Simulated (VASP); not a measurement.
# MgTe (Fm-3m) in VASP: a series of runs, part 2 of 2

VASP 6.6.1. The steps go on from the part before.

**3. G0W0 quasiparticle levels, PBE**

POSCAR reads:

```
MgTe
1.0
    0.0000000000      2.9723952200      2.9723952200
    2.9723952200      0.0000000000      2.9723952200
    2.9723952200      2.9723952200      0.0000000000
Te Mg
1 1
Direct
    0.5000000000      0.5000000000      0.5000000000
    0.0000000000      0.0000000000      0.0000000000
```

INCAR.step1 reads:

```
SYSTEM = MgTe
  PREC = Accurate
  ENCUT = 450
  EDIFF = 1E-8
  ISMEAR = 0
  SIGMA = 0.01
  LREAL = .False.
  LASPH = .True.
  NELM = 100
  ALGO = Normal
  LWAVE = .True.
  LCHARG = .False.
  GGA = PE
```

INCAR.step2 reads:

```
SYSTEM = MgTe
  PREC = Accurate
  ENCUT = 450
  EDIFF = 1E-8
  ISMEAR = 0
  SIGMA = 0.01
  LREAL = .False.
  LASPH = .True.
  NELM = 1
  ALGO = Exact
  LWAVE = .True.
  LCHARG = .False.
  GGA = PE
  NBANDS = 123
  LOPTICS = .True.
  ISTART = 1
```

INCAR.step3 reads:

```
SYSTEM = MgTe
  PREC = Accurate
  ENCUT = 450
  EDIFF = 1E-8
  ISMEAR = 0
  SIGMA = 0.01
  LREAL = .False.
  LASPH = .True.
  ALGO = EVGW0
  LWAVE = .False.
  LCHARG = .False.
  GGA = PE
  NELMGW = 1
  NBANDS = 123
  ENCUTGW = 100
  NOMEGA = 50
  PRECFOCK = Fast
  ISTART = 1
  NBANDSGW = 12
```

KPOINTS reads:

```
Automatic mesh
0
Gamma
  4 4 4
  0 0 0
```

Potentials or basis: VASP PAW PBE potentials, release 64 (Te_GW, Mg_GW).

Command:

```bash
$ cat potpaw_PBE.64/Te_GW/POTCAR potpaw_PBE.64/Mg_GW/POTCAR > POTCAR
$ cp INCAR.step1 INCAR
$ mpirun -np 1 vasp_std > vasp.out
$ cp INCAR.step2 INCAR
$ mpirun -np 1 vasp_std > vasp.out
$ cp INCAR.step3 INCAR
$ mpirun -np 1 vasp_std > vasp.out
```

OUTCAR:

```text
SYSTEM = MgTe
   PREC = Accurate
   ENCUT = 450
   EDIFF = 1E-8
   ISMEAR = 0
   LREAL = .False.
   LASPH = .True.
   GGA = PE
   NELMGW = 1
   ENCUTGW = 100
   PRECFOCK = Fast
   ISTART = 1

 ion  position               nearest neighbor table
   1  0.500  0.500  0.500-   2 2.97   2 2.97   2 2.97   2 2.97   2 2.97   2 2.97
   2  0.000  0.000  0.000-   1 2.97   1 2.97   1 2.97   1 2.97   1 2.97   1 2.97

  LATTYP: Found a face centered cubic cell.
 ALAT       =     5.9447904400

  Lattice vectors:

 A1 = (   0.0000000000,   2.9723952200,   2.9723952200)
 A2 = (   2.9723952200,   0.0000000000,   2.9723952200)
 A3 = (   2.9723952200,   2.9723952200,   0.0000000000)

Analysis of symmetry for initial positions (statically):
=====================================================================
 Subroutine PRICEL returns:
 Original cell was already a primitive cell.

 Routine SETGRP: Setting up the symmetry group for a
 face centered cubic supercell.

 Subroutine GETGRP returns: Found 48 space group operations
 (whereof 48 operations were pure point group operations)
 out of a pool of 48 trial point group operations.

The static configuration has the point symmetry O_h .

Analysis of symmetry for dynamics (positions and initial velocities):
=====================================================================
 Subroutine PRICEL returns:
 Original cell was already a primitive cell.

[... 106 lines left out ...]
   EFERMI_NEDOS =   21; number of points for ismear=-14 and -15
   IALGO  =     38    algorithm
   IMIX   =      4    mixing-type and parameters
     AMIX     =   0.40;   BMIX     =  1.00
     AMIX_MAG =   1.60;   BMIX_MAG =  1.00
  volume/ion in A,a.u.               =      26.26       177.22
  Fermi-wavevector in a.u.,A,eV,Ry     =   0.874289  1.652166 10.400035  0.764381
  Thomas-Fermi vector in A             =   1.993799
   LORBIT       =      0    0 simple, 1 ext, 2 COOP (PROOUT), +10 PAW based schemes
   GGA     = PE    functional components
   LHFCALC =     T    Hartree Fock is set to
   PRECFOCK=fast      Normal, Fast or Accurate (Low or Medium for compatibility)
   ENCUT4O =  -1.0   cutoff for four orbital integrals eV
   NKREDX  =     1    reduce k-point grid by
   NKREDY  =     1    reduce k-point grid by
   NKREDZ  =     1    reduce k-point grid by
   AEXX    =    1.0000 exact exchange contribution
   HFSCREEN=    0.0000 screening length (either q_TF or 0.3 A-1)
   HFSCREENC=   0.0000 screening length for correlation (either q_TF or 0.3 A-1)
   ENCUTFOCK=  -1.0 apply spherical cutoff to Coloumb kernel
   IVDW    =     0    specifies the selected vdW correction
   LEPSILON=     F    determine dielectric tensor
   LRPA    =     F    only Hartree local field effects (RPA)
   LRPAFORCE           =     F    calculate RPA forces
   ENCUTGW             = 100.0    cutoff for response function in eV
   ENCUTGWSOFT         =  80.0    soft cutoff for Coulomb kernel in GW response function in eV
   ENCUTLF             =  -1.0    cutoff for local field effects
   NELMGW              =     1    number of iterations in solving QP/BSE equation
   NELMHF              =     1    number of iterations in the inner HF iteration
   NKREDLFX            =     1    NKREDLFY  =   1   NKREDLFZ  =   1
 non-spin polarized calculation
 Gauss-broadening in eV      SIGMA  =   0.01
  energy-cutoff  :      450.00
  volume of cell :       52.52
 maximum number of plane-waves:      1158
 NGX is ok and might be reduce to    30
  NGX = 16; NGY = 16; NGZ = 16
   NGX = 15   NGY = 15   NGZ = 15
 maximum number of plane-waves:       125
 NGX is ok and might be reduce to    14

 QP shifts <psi_nk| G(iteration)W_0 |psi_nk>: iteration 1
 for sc-GW calculations column KS-energies equals QP-energies in previous step
 and V_xc(KS)=  KS-energies - (<T + V_ion + V_H > + <T+V_H+V_ion>^1  + <V_x>^1)

 k-point   1 :       0.0000    0.0000    0.0000
  band No.  KS-energies  QP-energies   sigma(KS)   V_xc(KS)     V^pw_x(r,r')   Z            occupation Imag(sigma)

      1      -6.8181      -7.3865     -11.4084     -10.5694     -17.1839       0.6774       2.0000       1.2226
      2       4.6025       4.0125     -11.4576     -10.6825     -12.7040       0.7612       2.0000       0.0999
      3       4.6025       4.0125     -11.4576     -10.6825     -12.7040       0.7612       2.0000       0.0999
      4       4.6025       4.0125     -11.4576     -10.6825     -12.7040       0.7612       2.0000       0.0999
      5       6.7716       7.2823      -8.2531      -8.9148      -4.5612       0.7718       0.0000      -0.0258
      6      10.6027      10.7113      -7.9068      -8.0497      -3.5654       0.7598       0.0000      -0.0862
      7      10.6027      10.7113      -7.9068      -8.0497      -3.5654       0.7598       0.0000      -0.0862
      8      10.6027      10.7113      -7.9068      -8.0497      -3.5654       0.7598       0.0000      -0.0862
      9      12.8720      13.0829      -8.5232      -8.8077      -3.7294       0.7412       0.0000      -0.1744
     10      12.8720      13.0829      -8.5232      -8.8077      -3.7294       0.7412       0.0000      -0.1744
     11      12.8979      13.0916      -7.8833      -8.1501      -2.3696       0.7260       0.0000      -0.3320
     12      12.8979      13.0916      -7.8833      -8.1501      -2.3696       0.7260       0.0000      -0.3320
[... 100 lines left out ...]
      1      -5.2895      -5.6936     -11.9972     -11.4130     -17.2369       0.6918       2.0000       0.9441
      2       1.3593       0.6122     -10.3509      -9.3267     -12.5081       0.7295       2.0000       0.1571
      3       1.3593       0.6122     -10.3509      -9.3267     -12.5081       0.7295       2.0000       0.1571
      4       1.8359       1.2232     -10.0436      -9.2131     -11.8065       0.7378       2.0000       0.1298
      5       7.8318       8.0702      -8.9770      -9.2903      -5.3207       0.7610       0.0000      -0.0493
      6       9.8517      10.1055      -7.9376      -8.2765      -3.4447       0.7489       0.0000      -0.1047
      7      11.0131      11.1224      -8.1694      -8.3137      -3.6741       0.7580       0.0000      -0.1070
      8      11.0131      11.1224      -8.1694      -8.3137      -3.6741       0.7580       0.0000      -0.1070
      9      15.4797      15.7615      -8.5210      -8.9103      -2.7480       0.7239       0.0000      -0.5039
     10      15.4797      15.7615      -8.5210      -8.9103      -2.7480       0.7239       0.0000      -0.5039
     11      17.4091      17.7776      -8.5868      -9.0817      -2.8988       0.7446       0.0000      -0.5595
     12      18.8780      19.0874      -9.1136      -9.3947      -3.2908       0.7449       0.0000      -0.5939
```

OUTCAR.step1:

```text
SYSTEM = MgTe
   PREC = Accurate
   ENCUT = 450
   EDIFF = 1E-8
   ISMEAR = 0
   LREAL = .False.
   LASPH = .True.
[... 291 lines left out ...]
      2.97240      2.97240      2.97240        -0.000000      0.000000     -0.000000
      0.00000      0.00000      0.00000         0.000000     -0.000000      0.000000
 -----------------------------------------------------------------------------------
    total drift:                               -0.000000     -0.000000      0.000000

  FREE ENERGIE OF THE ION-ELECTRON SYSTEM (eV)
  ---------------------------------------------------
  free  energy   TOTEN  =        -6.1780364367 eV

  energy  without entropy=       -6.1780364367  energy(sigma->0) =       -6.17803644
```

Wall time 44 s (1 thread of Intel Xeon 6975P-C (Granite Rapids), shared host); peak memory 0.45 GiB.

Results:

- Band gap on the k mesh, mean-field level: 0.39 eV, indirect (least direct gap 2.17 eV)
- Quasiparticle gap: 1.20 eV
- Least direct quasiparticle gap: 3.13 eV

Mean-field levels at points of the mesh, in eV from the valence-band top:
| k point | band 1 | band 2 | band 3 | band 4 | band 5 | band 6 | band 7 | band 8 |
| --- | --- | --- | --- | --- | --- | --- | --- | --- |
| (0.00, 0.00, 0.00) | -11.42 | 0.00 | 0.00 | 0.00 | 2.17 | 6.00 | 6.00 | 6.00 |
| (0.50, 0.00, 0.00) | -10.28 | -4.87 | -0.51 | -0.51 | 3.17 | 4.41 | 4.41 | 6.04 |
| (0.50, 0.50, 0.00) | -9.93 | -4.10 | -1.83 | -1.83 | 0.39 | 3.07 | 10.01 | 10.01 |

Caveat: the k mesh is coarse (spacing up to 0.46 Å⁻¹), so the values aren't converged; screening cutoff and mesh are small and nothing is extrapolated, so the quasiparticle values aren't converged; spin-orbit coupling is left out, which moves the levels of the heavy elements. A k mesh can miss the band edges.

A second look at the settings:

The output of one of the VASP runs behind these results (MgTe, GW on PBE, 4×4×4 mesh) holds a warning:

```
Automatic setting of frequency mesh for GW failed. Frequency mesh
properly not suitable for determining QP energies. Consider
increasing number of kpoints.
```

The frequency grid, with NOMEGA = 50 and OMEGAMAX left to VASP, is too coarse for a Kohn–Sham gap of 0.39 eV. The warning speaks of k-points, but it appears when OMEGAMAX/NOMEGA is more than about half the Kohn–Sham gap, and a denser frequency grid ends it on the same k mesh.

The run was repeated with these lines in the INCAR, all else as before:

```
NOMEGA = 176
OMEGAMAX = 30
```

The warning no longer appears. A third run, with NOMEGA = 272, tests whether that is enough.

|  | first run | second run | third run |
| --- | --- | --- | --- |
| quasiparticle gap (eV) | 1.20 | 1.18 | 1.18 |
| least direct quasiparticle gap (eV) | 3.13 | 3.11 | 3.10 |

Here the coarse grid did little harm: the three values of the gap lie within 0.02 eV, and those of the direct gap within 0.03 eV. That could only be known by checking. The k mesh, the bands and the response cutoff are unchanged, so this says nothing about their convergence.

All runs used VASP 6.6.1, the later ones in a build with local bug fixes that don't change this comparison. The second took 82 s on one core of an Intel Xeon 6975P-C, on a shared host.
